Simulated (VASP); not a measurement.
# SrTiO3 (Tausonite): quasiparticle gap under strain, part 3 of 5

How does the quasiparticle gap of SrTiO3 (Tausonite) follow strain, and does the starting functional get the slope right? The cell has space group Pm-3m. The start is a cell from a database of measured crystal structures.

VASP 6.6.1, plane waves and PAW; the level of theory is named at each step.

So far, gap on the k-mesh (eV): step 4 (empty bands) 1.86.

**5. G0W0**

This step: G0W0 on PBE, no spin polarisation; plane waves and PAW (Sr_sv_GW, Ti_sv_GW, O_GW) (VASP 6.6.1).

G0W0 keeps orbitals and screening fixed and shifts each of the lowest NBANDSGW levels once.

Input file INCAR:

```
SYSTEM = SrTiO3
PREC = Accurate
ENCUT = 440
ISMEAR = 0
SIGMA = 0.01
LREAL = .FALSE.
GGA = PE
NBANDS = 184
LASPH = .TRUE.
ALGO = EVGW0
NELMGW = 1
ENCUTGW = 120
NOMEGA = 48
PRECFOCK = Fast
NBANDSGW = 32
LWAVE = .FALSE.
LCHARG = .FALSE.
```

Input file POSCAR:

```
SrTiO3
1.0
    3.9052800000      0.0000000000      0.0000000000
    0.0000000000      3.9052800000      0.0000000000
    0.0000000000      0.0000000000      3.9052800000
Sr Ti O
1 1 3
Direct
    0.5000000000      0.5000000000      0.5000000000
    0.0000000000      0.0000000000      0.0000000000
    0.5000000000      0.0000000000      0.0000000000
    0.0000000000      0.5000000000      0.0000000000
    0.0000000000      0.0000000000      0.5000000000
```

Input file KPOINTS:

```
Automatic mesh
0
Gamma
4 4 4
0 0 0
```

Potentials, in the order of the species: Sr_sv_GW, Ti_sv_GW and O_GW (PBE family, release 64).

Command:

```sh
mpirun -np 8 vasp_std
```

What it wrote:

```text
[banner, memory and clock lines left out]
running    8 mpi-ranks, on    1 nodes
 distrk:  each k-point on    8 cores,    1 groups
 distr:  one band on    1 cores,    8 groups

 POSCAR found type information on POSCAR SrTiO
 POSCAR found :  3 types and       5 ions
 [... a notice as in an earlier step ...]

|                                                                             |
|           W    W    AA    RRRRR   N    N  II  N    N   GGGG   !!!           |
|           W    W   A  A   R    R  NN   N  II  NN   N  G    G  !!!           |
|           W    W  A    A  R    R  N N  N  II  N N  N  G       !!!           |
|           W WW W  AAAAAA  RRRRR   N  N N  II  N  N N  G  GGG   !            |
|           WW  WW  A    A  R   R   N   NN  II  N   NN  G    G                |
|           W    W  A    A  R    R  N    N  II  N    N   GGGG   !!!           |
|                                                                             |
|     The default for ENCUTGWSOFT is different in this version of VASP.       |
|     please manually set ENCUTGWSOFT =120 in the INCAR file.                 |
|                                                                             |

 LDA part: xc-table for (Slater+PW92), standard interpolation
 found WAVECAR, reading the header
 POSCAR, INCAR and KPOINTS ok, starting setup
 FFT: planning ... GRIDC
 FFT: planning ... GRID_SOFT
 FFT: planning ... GRID
 reading WAVECAR
 the WAVECAR file was read successfully
 initial charge from wavefunction
 available memory per node:     53.74 GB, setting MAXMEM to     55027

 The Fermi energy was updated, please check that it is located mid-gap
 values below the HOMO (VB) or above the LUMO (CB) will cause erroneous energies
 E-fermi :   5.9555

 calculate exact exchange contribution
 the WAVEDER file was read successfully
|                                                                             |
|           W    W    AA    RRRRR   N    N  II  N    N   GGGG   !!!           |
|           W    W   A  A   R    R  NN   N  II  NN   N  G    G  !!!           |
|           W    W  A    A  R    R  N N  N  II  N N  N  G       !!!           |
|           W WW W  AAAAAA  RRRRR   N  N N  II  N  N N  G  GGG   !            |
|           WW  WW  A    A  R   R   N   NN  II  N   NN  G    G                |
|           W    W  A    A  R    R  N    N  II  N    N   GGGG   !!!           |
|                                                                             |
|     Automatic setting of frequency mesh for GW failed. Frequency mesh       |
|     properly not suitable for determining QP energies. Consider             |
|     increasing number of kpoints.                                           |
|                                                                             |

energies w=
    0.000    0.000    0.850    0.000    1.696    0.000    2.536    0.000
    3.366    0.000    4.184    0.000    4.988    0.000    5.777    0.000
    6.552    0.000    7.312    0.000    8.058    0.000    8.793    0.000
    9.517    0.000   10.232    0.000   10.942    0.000   11.648    0.000
   12.353    0.000   13.060    0.000   13.773    0.000   14.494    0.000
   15.229    0.000   15.979    0.000   16.752    0.000   17.550    0.000
   18.382    0.000   19.252    0.000   20.169    0.000   21.143    0.000
   22.184    0.000   23.305    0.000   24.522    0.000   25.856    0.000
   27.331    0.000   28.979    0.000   30.839    0.000   32.965    0.000
   35.429    0.000   38.327    0.000   41.793    0.000   46.025    0.000
   51.315    0.000   58.123    0.000   67.211    0.000   79.943    0.000
   99.024    0.000  130.684    0.000  193.196    0.000  373.256    0.000
 responsefunction array rank=     192
 LDA part: xc-table for (Slater+PW92), standard interpolation

 min. memory requirement per mpi rank    204.0 MB, per node   1631.9 MB

 allocating   6 responsefunctions rank=   192
 shmem allocating  48 responsefunctions rank=   192
 response function shared by NCSHMEM nodes    1
 Doing            6  frequencies on each core in blocks of           48
NQ=   1    0.0000    0.0000    0.0000,
|.........|.........|.........|.........|.........|.........|.........|.........
 performed        537000 updates of chi_q(r,r)
 total number of BLAS operations        137.80 Gflops
NQ=   2    0.2500    0.0000    0.0000,
|.........|.........|.........|.........|.........|.........|.........|.........
 performed       1451000 updates of chi_q(r,r)
 total number of BLAS operations        372.20 Gflops
NQ=   3    0.5000    0.0000    0.0000,
|.........|.........|.........|.........|.........|.........|.........|.........
 performed       2165000 updates of chi_q(r,r)
 total number of BLAS operations        545.19 Gflops
NQ=   4    0.2500    0.2500    0.0000,
|.........|.........|.........|.........|.........|.........|.........|.........
 performed       3244000 updates of chi_q(r,r)
 total number of BLAS operations        860.18 Gflops
NQ=   5    0.5000    0.2500    0.0000,
|.........|.........|.........|.........|.........|.........|.........|.........
 performed       4323000 updates of chi_q(r,r)
 total number of BLAS operations       1139.94 Gflops
NQ=   6    0.5000    0.5000    0.0000,
|.........|.........|.........|.........|.........|.........|.........|.........
 performed       5025000 updates of chi_q(r,r)
 total number of BLAS operations       1298.55 Gflops
NQ=   7    0.2500    0.2500    0.2500,
|.........|.........|.........|.........|.........|.........|.........|.........
 performed       5868000 updates of chi_q(r,r)
 total number of BLAS operations       1498.24 Gflops
NQ=   8    0.5000    0.2500    0.2500,
|.........|.........|.........|.........|.........|.........|.........|.........
 performed       6876000 updates of chi_q(r,r)
 total number of BLAS operations       1736.96 Gflops
NQ=   9    0.5000    0.5000    0.2500,
|.........|.........|.........|.........|.........|.........|.........|.........
 performed       7766000 updates of chi_q(r,r)
 total number of BLAS operations       1947.81 Gflops
NQ=  10    0.5000    0.5000    0.5000,
|.........|.........|.........|.........|.........|.........|.........|.........
 performed       8303000 updates of chi_q(r,r)
 total number of BLAS operations       2057.91 Gflops
 resolving degeneracies of screened two electron integrals

 calculate QP shifts <psi_nk| G(iteration)W_0 |psi_nk>: iteration 1
 entering main loop
```

Elapsed: 1.9 min, on 8 MPI ranks of Intel Xeon Platinum 8488C (Sapphire Rapids), shared host; peak memory 1.9 GiB.

Parts of OUTCAR (step 5):

```text
   k-points           NKPTS =     10   k-points in BZ     NKDIM =     64   number of bands    NBANDS=    184

   NELECT =      40.0000    total number of electrons

 E-fermi :   5.9555

 QP shifts <psi_nk| G(iteration)W_0 |psi_nk>: iteration 1
 for sc-GW calculations column KS-energies equals QP-energies in previous step
 and V_xc(KS)=  KS-energies - (<T + V_ion + V_H > + <T+V_H+V_ion>^1  + <V_x>^1)
 k-point   1 :       0.0000    0.0000    0.0000
  band No.  KS-energies  QP-energies   sigma(KS)   V_xc(KS)     V^pw_x(r,r')   Z            occupation Imag(sigma)
    ...
     17       3.8512       3.3728     -19.4026     -18.7393     -24.0414       0.7212       2.0000       0.4279
     18       4.6709       4.3284     -20.7372     -20.2716     -25.1641       0.7355       2.0000       0.3557
     19       4.6709       4.3284     -20.7372     -20.2716     -25.1641       0.7355       2.0000       0.3557
     20       4.6709       4.3284     -20.7372     -20.2716     -25.1641       0.7355       2.0000       0.3557
     21       6.8845       8.2887     -16.5096     -18.4057     -10.7102       0.7405       0.0000      -0.2896
     22       6.8845       8.2887     -16.5096     -18.4057     -10.7102       0.7405       0.0000      -0.2896
     23       6.8845       8.2887     -16.5096     -18.4057     -10.7102       0.7405       0.0000      -0.2896
     24       9.3416      11.1867     -19.3637     -21.8982     -13.5332       0.7280       0.0000      -0.2981
    ...

 k-point   2 :       0.2500    0.0000    0.0000
  band No.  KS-energies  QP-energies   sigma(KS)   V_xc(KS)     V^pw_x(r,r')   Z            occupation Imag(sigma)
    ...
     17       3.3570       2.8817     -19.1655     -18.5121     -23.6473       0.7276       2.0000       0.4472
     18       3.4158       2.8746     -18.4707     -17.7247     -23.0077       0.7254       2.0000       0.4540
     19       4.4301       4.0676     -20.5312     -20.0384     -24.9304       0.7356       2.0000       0.3626
     20       4.4301       4.0676     -20.5312     -20.0384     -24.9304       0.7356       2.0000       0.3626
     21       6.9650       8.3945     -16.7120     -18.6498     -10.8210       0.7377       0.0000      -0.2964
     22       7.9441       9.3821     -17.8438     -19.8385     -12.1644       0.7209       0.0000      -0.3390
     23       7.9441       9.3821     -17.8438     -19.8385     -12.1644       0.7209       0.0000      -0.3390
     24       9.3506      11.1999     -19.4534     -21.9999     -13.6113       0.7262       0.0000      -0.3004
    ...

[... 7 parts as in an earlier step ...]

[... 8 further parts left out ...]
```

Numbers from this step:

```
quasiparticle gap on the mesh                 : 3.616 eV
smallest direct quasiparticle gap on the mesh : 3.960 eV
gap of the starting orbitals on the mesh      : 1.858 eV
```

GW takes the gap from 1.858 to 3.616 eV. Spin-orbit coupling is left out. The value holds for 184 bands, ENCUTGW = 120 eV and this mesh, and isn't shown to be converged in them. VASP warns that the automatic setting of its frequency mesh failed and advises more k points, so the value is in doubt.

**6. Ground state of a strained cell, scale 0.94**

This step: PBE, no spin polarisation; plane waves and PAW (Sr_sv_GW, Ti_sv_GW, O_GW) (VASP 6.6.1).

The volume is scaled by 0.94, at the same cutoff, mesh and band count, and the chain is run again.

Input file INCAR:

```
SYSTEM = SrTiO3
PREC = Accurate
ENCUT = 440
EDIFF = 1E-08
NELM = 100
ISMEAR = 0
SIGMA = 0.01
LREAL = .FALSE.
ALGO = Normal
GGA = PE
NBANDS = 26
LASPH = .TRUE.
LORBIT = 11
LWAVE = .TRUE.
LCHARG = .FALSE.
KPAR = 8
```

POSCAR, as its differences from that of step 5:

```diff
@@ -2,5 +2,5 @@
 1.0
-    3.9052800000      0.0000000000      0.0000000000
-    0.0000000000      3.9052800000      0.0000000000
-    0.0000000000      0.0000000000      3.9052800000
+    3.8255580386      0.0000000000      0.0000000000
+    0.0000000000      3.8255580386      0.0000000000
+    0.0000000000      0.0000000000      3.8255580386
 Sr Ti O
```

KPOINTS is that of step 5.

Command:

```sh
mpirun -np 8 vasp_std
```

What it wrote:

```text
[... set-up lines as in an earlier step ...]
 entering main loop
       N       E                     dE             d eps       ncg     rms          rms(c)
DAV:   1     0.485961634425E+03    0.48596E+03   -0.19841E+04   608   0.147E+03
DAV:   2    -0.114911888455E+02   -0.49745E+03   -0.47908E+03   846   0.691E+02
DAV:   3    -0.592420420663E+02   -0.47751E+02   -0.47146E+02   836   0.228E+02
DAV:   4    -0.611091508424E+02   -0.18671E+01   -0.18607E+01   920   0.400E+01
DAV:   5    -0.611608249949E+02   -0.51674E-01   -0.51624E-01   768   0.535E+00    0.231E+01
DAV:   6    -0.471851111599E+02    0.13976E+02   -0.70799E+01   952   0.925E+01    0.207E+01
DAV:   7    -0.470035020525E+02    0.18161E+00   -0.47350E+00   944   0.286E+01    0.676E+00
DAV:   8    -0.468788595374E+02    0.12464E+00   -0.41924E-01   928   0.957E+00    0.197E+00
DAV:   9    -0.468650269083E+02    0.13833E-01   -0.98250E-02   920   0.562E+00    0.141E+00
DAV:  10    -0.468601741803E+02    0.48527E-02   -0.36812E-02   840   0.180E+00    0.370E-01
DAV:  11    -0.468598915132E+02    0.28267E-03   -0.95981E-03   960   0.955E-01    0.575E-01
DAV:  12    -0.468597296367E+02    0.16188E-03   -0.57058E-04   928   0.365E-01    0.281E-01
DAV:  13    -0.468597021121E+02    0.27525E-04   -0.72464E-05   920   0.833E-02    0.170E-01
DAV:  14    -0.468596876765E+02    0.14436E-04   -0.45033E-05   968   0.823E-02    0.320E-02
DAV:  15    -0.468596861723E+02    0.15042E-05   -0.59425E-06   912   0.345E-02    0.141E-02
DAV:  16    -0.468596862465E+02   -0.74162E-07   -0.35402E-07   896   0.776E-03    0.109E-02
DAV:  17    -0.468596858033E+02    0.44317E-06   -0.21305E-06   880   0.262E-02    0.322E-03
DAV:  18    -0.468596857508E+02    0.52486E-07   -0.24276E-07   880   0.897E-03    0.206E-03
DAV:  19    -0.468596857503E+02    0.56343E-09   -0.88254E-09   464   0.114E-03
   1 F= -.46859686E+02 E0= -.46859686E+02  d E =-.283358E-42
 writing wavefunctions
```

The job ended after 7.6 s (8 MPI ranks; peak memory 1.4 GiB; 56 s of CPU time).

Parts of OUTCAR (step 6):

```text
   ENCUT  =  440.0 eV  32.34 Ry    5.69 a.u.   6.54  6.54  6.54*2*pi/ulx,y,z

   NELECT =      40.0000    total number of electrons

 E-fermi :   5.6968

 k-point     1 :       0.0000    0.0000    0.0000
  band No.  band energies     occupation
    ...
     16       4.3186      2.00000
     17       4.3186      2.00000
     18       5.2969      2.00000
     19       5.2969      2.00000
     20       5.2969      2.00000
     21       7.5760      0.00000
     22       7.5760      0.00000
     23       7.5760      0.00000
     24      10.3627      0.00000
     25      10.4607      0.00000
    ...

  Total        4.8958490      4.8958490      4.8958490      0.0000000     -0.0000000      0.0000000
  in kB      140.1051851    140.1051851    140.1051851      0.0000000     -0.0000000      0.0000000
  external PRESSURE =     140.1051851 kB  Pullay stress =       0.0000000 kB

 POSITION                                       TOTAL-FORCE (eV/Angst)
 -----------------------------------------------------------------------------------
      1.91278      1.91278      1.91278         0.000000      0.000000      0.000000
      0.00000      0.00000      0.00000         0.000000      0.000000      0.000000
      1.91278      0.00000      0.00000         0.000000      0.000000      0.000000
      0.00000      1.91278      0.00000         0.000000      0.000000      0.000000
      0.00000      0.00000      1.91278         0.000000      0.000000      0.000000
 -----------------------------------------------------------------------------------
    total drift:                               -0.000000      0.000000     -0.000000

  FREE ENERGIE OF THE ION-ELECTRON SYSTEM (eV)
  ---------------------------------------------------
  free  energy   TOTEN  =       -46.8596857503 eV

  energy  without entropy=      -46.8596857503  energy(sigma->0) =      -46.85968575

[... 4 parts as in an earlier step ...]

[... 12 further parts left out ...]
```

This step gave:

```yaml
free_energy_toten: -46.86 eV
fermi_energy: 5.697 eV
pressure: 14.01 GPa
gap_on_the_k_mesh: 1.974 eV
least_direct_gap_on_the_k_mesh: 2.279 eV
```

The run ends at a pressure of 14.01 GPa.

**7. Empty bands, scale 0.94**

The empty bands are made again, for the run that follows.

Input file INCAR:

```
SYSTEM = SrTiO3
PREC = Accurate
ENCUT = 440
ISMEAR = 0
SIGMA = 0.01
LREAL = .FALSE.
GGA = PE
NBANDS = 184
LASPH = .TRUE.
ALGO = Exact
NELM = 1
LWAVE = .TRUE.
LCHARG = .FALSE.
LOPTICS = .TRUE.
NEDOS = 1000
CSHIFT = 0.1
```

POSCAR is that of step 6.

KPOINTS is that of step 6.

Command:

```sh
mpirun -np 8 vasp_std
```

What it wrote:

```text
[... set-up lines as in an earlier step ...]
 entering main loop
       N       E                     dE             d eps       ncg     rms          rms(c)
DIA:   1    -0.468596857919E+02   -0.46860E+02    0.00000E+00     0   0.000E+00
   1 F= -.46859686E+02 E0= -.46859686E+02  d E =-.197621E-97
 writing wavefunctions
 optical routines
 imaginary and real dielectric function
 recalculating local potential from charge density
 direction            1
 direction            2
 direction            3
```

The job ended after 7.2 s (8 MPI ranks; peak memory 1.5 GiB).

OUTCAR, selected parts (step 7):

```text
  Total        4.8950790      4.8950790      4.8950790      0.0000000      0.0000000     -0.0000000
  in kB      140.0831509    140.0831509    140.0831509      0.0000000      0.0000000     -0.0000000
  external PRESSURE =     140.0831509 kB  Pullay stress =       0.0000000 kB

 POSITION                                       TOTAL-FORCE (eV/Angst)
 -----------------------------------------------------------------------------------
      1.91278      1.91278      1.91278         0.000000      0.000000      0.000000
      0.00000      0.00000      0.00000         0.000000      0.000000      0.000000
      1.91278      0.00000      0.00000         0.000000      0.000000      0.000000
      0.00000      1.91278      0.00000         0.000000      0.000000      0.000000
      0.00000      0.00000      1.91278         0.000000      0.000000      0.000000
 -----------------------------------------------------------------------------------
    total drift:                                0.000000      0.000000     -0.000000

  FREE ENERGIE OF THE ION-ELECTRON SYSTEM (eV)
  ---------------------------------------------------
  free  energy   TOTEN  =       -46.8596857919 eV

  energy  without entropy=      -46.8596857919  energy(sigma->0) =      -46.85968579

[... 2 parts as in an earlier step ...]

[... 1 further part left out ...]
[key lines of the parts left out:]
E-fermi :   5.7491
```

**Correction: the frequency grid was too coarse**

The log of the run of step 5 holds a warning that should have been acted on:

```text
 -----------------------------------------------------------------------------
|                                                                             |
|           W    W    AA    RRRRR   N    N  II  N    N   GGGG   !!!           |
|           W    W   A  A   R    R  NN   N  II  NN   N  G    G  !!!           |
|           W    W  A    A  R    R  N N  N  II  N N  N  G       !!!           |
|           W WW W  AAAAAA  RRRRR   N  N N  II  N  N N  G  GGG   !            |
|           WW  WW  A    A  R   R   N   NN  II  N   NN  G    G                |
|           W    W  A    A  R    R  N    N  II  N    N   GGGG   !!!           |
|                                                                             |
|     Automatic setting of frequency mesh for GW failed. Frequency mesh       |
|     properly not suitable for determining QP energies. Consider             |
|     increasing number of kpoints.                                           |
|                                                                             |
 -----------------------------------------------------------------------------
```

NOMEGA = 48 has to cover frequencies up to 373 eV, and near 10 eV its points are 0.71 eV apart. Its first step, 0.85 eV, is too large beside a starting gap of 1.86 eV. The warning suggests more k points, but the grid itself can be refined on the same mesh. A coarse grid also brings a wide broadening, because the default CSHIFT goes as OMEGAMAX/NOMEGA, and that shifts the quasiparticle levels.

The cure is more frequencies, with the end of the grid's dense part (OMEGAMAX) set by hand. CSHIFT is fixed as well, or the broadening would change with every grid. After a fresh ground state and empty bands, the GW step runs with these changes:

```diff
-NOMEGA = 48
+NOMEGA = 768
+MAXMEM = 1400
+OMEGAMAX = 30
+CSHIFT = 0.2
```

MAXMEM only caps each rank's memory. One finer run alone wouldn't show convergence, so it is part of a series:

| run | NOMEGA | OMEGAMAX (eV) | CSHIFT (eV) | spacing near 10 eV (eV) | grid warning | gap (eV) | wall time |
| --- | --- | --- | --- | --- | --- | --- | --- |
| first run | 48 | default | default | 0.71 | yes | 3.616 | 1.9 min |
| the same again | 48 | default | default | 0.71 | yes | 3.617 | 22 min |
| test | 192 | 30 | 0.4 | 0.31 | no | 3.415 | 25 min |
| test | 192 | 30 | 0.2 | 0.31 | no | 3.371 | 23 min |
| test | 384 | 30 | 0.2 | 0.15 | no | 3.404 | 15 min |
| rerun | 768 | 30 | 0.2 | 0.08 | no | 3.401 | 9.6 min |

Doubling the grid from 384 to 768 points moves the gap by 3 meV, and the warning is gone. Halving the broadening from 0.4 to 0.2 eV moves it by 45 meV. So the frequency integration is now good to about 0.04 eV. Differences are taken before rounding. The first run was on 8 MPI ranks of Intel Xeon Platinum 8488C (Sapphire Rapids), shared host. The new runs used another build of VASP 6.6.1, on 8 MPI ranks of AMD EPYC (Zen 4) in a virtual machine, shared host.

The quasiparticle gap on this mesh is 3.40 eV, not 3.62 eV: the first grid put it 0.21 eV (6 %) too high. The GW correction to the starting gap is +1.54 eV in place of +1.76 eV. The smallest direct gap goes from 3.96 to 3.75 eV. Anything else that rests on VASP's first quasiparticle levels still carries the first grid's error. The reruns keep the bands, response cutoff and k mesh of the first, so they say nothing about convergence in those.

[end of part 3 of 5]

[Lines on the potential files, build, host, timing and source positions are cut from VASP's logs without a mark.]

[Logs are printed without paths, hosts, clocks, repeated set-up lines and the standing remarks that a program may print on its own settings, such as how far it seeks lower states.]

[Hosts, paths, dates, database ids (printed as entryN), source tags and the programs' standing remarks are cut or masked in the printed files.]

[Pressures printed for these runs are not shown converged in the cutoff: they can be off by several GPa and have the wrong sign.]

[In band tables of VASP the shares of atoms and orbitals are scaled to a sum of 1 inside the atoms' spheres.]
